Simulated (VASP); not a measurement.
**Fe: single point with PBE**

Crystal: Fe.

```
Fe
1.0
     5.92529    0.00000    0.00000
     0.00000    5.92529    0.00000
     0.00000    0.00000    5.92529
Fe
16
Cartesian
  0.3743 -0.2788 -0.1175
  2.9929 -0.2747 -0.0648
  -0.0208 3.3478 0.1288
  0.7910 0.1607 3.1884
  1.3738 1.9618 1.3448
  3.5395 3.1216 0.3783
  3.1179 0.5659 3.2243
  4.6114 1.0952 1.2042
  -0.1697 2.5669 3.0859
  1.6957 4.6189 1.8403
  1.3769 2.1217 4.7908
  3.4013 2.7683 2.7656
  4.3825 4.6886 1.9305
  4.7041 1.3648 4.6663
  1.8745 4.2519 4.3573
  4.4966 4.7868 4.2145
```

```yaml
Program: VASP 6.6.1
Task: single point
Functional: PBE
Potentials_or_basis: VASP PAW PBE potentials, release 64 (Fe)
Cutoff: 520 eV
k_mesh: 2 × 2 × 2
Occupations: fermi-dirac, width 0.3 eV
Spin: no spin polarisation
Dipole_correction: no
Further_INCAR_settings: LREAL = Auto; ALGO = Normal; EDIFF = 1e-06; NBANDS = 78
```

```json
{
 "Pressure": "-22.8 GPa",
 "Largest force": "1.723 eV/Å",
 "Band gap on the k mesh": "zero (band 64 reaches 4.70 eV, above the bottom of band 65 at 4.59 eV)"
}
```

Forces in eV/Å, atoms in the order of the input:
```
Fe  -0.003  0.474  0.084
Fe  -0.283  0.434  0.384
Fe  -0.481  0.416  0.408
Fe  -1.315  0.687  0.485
Fe   0.539 -0.731  0.255
Fe  -0.608 -0.025 -0.661
Fe  -0.464 -0.802 -0.499
Fe   0.555  0.493  0.394
Fe   0.240  1.054 -0.835
Fe   0.496 -0.856 -0.644
Fe   0.895 -1.457 -0.212
Fe  -0.796  0.189  0.523
Fe   0.540  0.717 -0.735
Fe   0.149 -0.151  0.761
Fe   0.243  0.069 -0.337
Fe   0.294 -0.513  0.628
```

Stress tensor (GPa, compression positive):
```
-24.91  -0.66  -0.36
 -0.66 -20.01   0.42
 -0.36   0.42 -23.51
```

Levels at points of the mesh, in eV from the Fermi level:
| k point | band 62 | band 63 | band 64 | band 65 | band 66 | band 67 |
| --- | --- | --- | --- | --- | --- | --- |
| (0.00, 0.00, 0.00) | -0.10 | -0.05 | -0.01 | 0.07 | 0.10 | 0.21 |
| (0.50, 0.00, 0.00) | -0.08 | -0.01 | 0.04 | 0.09 | 0.18 | 0.21 |
| (0.00, 0.50, 0.00) | 0.01 | 0.03 | 0.05 | 0.11 | 0.15 | 0.18 |
| (0.00, 0.00, 0.50) | -0.06 | -0.04 | 0.00 | 0.10 | 0.13 | 0.22 |
| (0.50, 0.50, 0.00) | -0.15 | -0.07 | -0.03 | 0.00 | 0.04 | 0.10 |
| (0.00, 0.50, 0.50) | -0.17 | -0.11 | -0.04 | 0.01 | 0.05 | 0.10 |
| (0.50, 0.00, 0.50) | -0.19 | -0.10 | -0.09 | -0.06 | 0.04 | 0.09 |
| (0.50, 0.50, 0.50) | -0.13 | -0.04 | 0.01 | 0.08 | 0.09 | 0.14 |

It took 8.8 min on 1 thread of Intel(R) Xeon(R) 6975P-C (Granite Rapids), on a shared host, peak memory 0.36 GiB.

Caveat: the k points lie up to 0.53 Å⁻¹ apart; the run has no spin polarisation; forces of over 1 eV/Å act on the atoms, so gaps and moduli don't describe the material at rest. Spin polarisation is off, so any magnetic state and its effect on volume and gap are missing.

A closer look at the VASP input:

There is a warning in the output of the VASP run above:

```
Your highest band is occupied at some k-points! Unless you are
performing a calculation for an insulator or semiconductor, without
unoccupied bands, you have included TOO FEW BANDS!! Please increase
the parameter NBANDS in file INCAR to ensure that the highest band
is unoccupied at all k-points. It is always recommended to include
a few unoccupied bands to accelerate the convergence of
molecular-dynamics runs (even for insulators or semiconductors),
since the presence of unoccupied bands improves wavefunction
prediction and helps to suppress 'band-crossings'.
```

With 78 bands the highest one wasn't always empty. A run without an empty band can't tell whether further states should be occupied, and if they should, its results are off.

So the calculation was run again with this line in the INCAR, all else as before:

```
NBANDS = 110
```

The warning no longer appears.

|  | first run | second run |
| --- | --- | --- |
| energy per atom, σ → 0 (eV) | -7.5348 | -7.5190 |
| pressure (GPa) | -22.81 | -21.82 |
| largest force on an atom (eV/Å) | 1.723 | 1.777 |

With the change the energy per atom rises by 0.0158 eV and the pressure rises by 0.99 GPa. As far as this setting goes, the second run's values are the better ones. The other settings and the input cell are as before, and weren't tested.

Both runs used VASP 6.6.1, the later one in a build with local bug fixes that don't change this comparison. The second took 11 min on one core of an Intel Xeon Platinum 8375C, on a shared host.

The calculation was launched with:

```sh
cat potpaw_PBE.64/Fe/POTCAR > POTCAR
mpirun -np 1 vasp_std > vasp.out
```
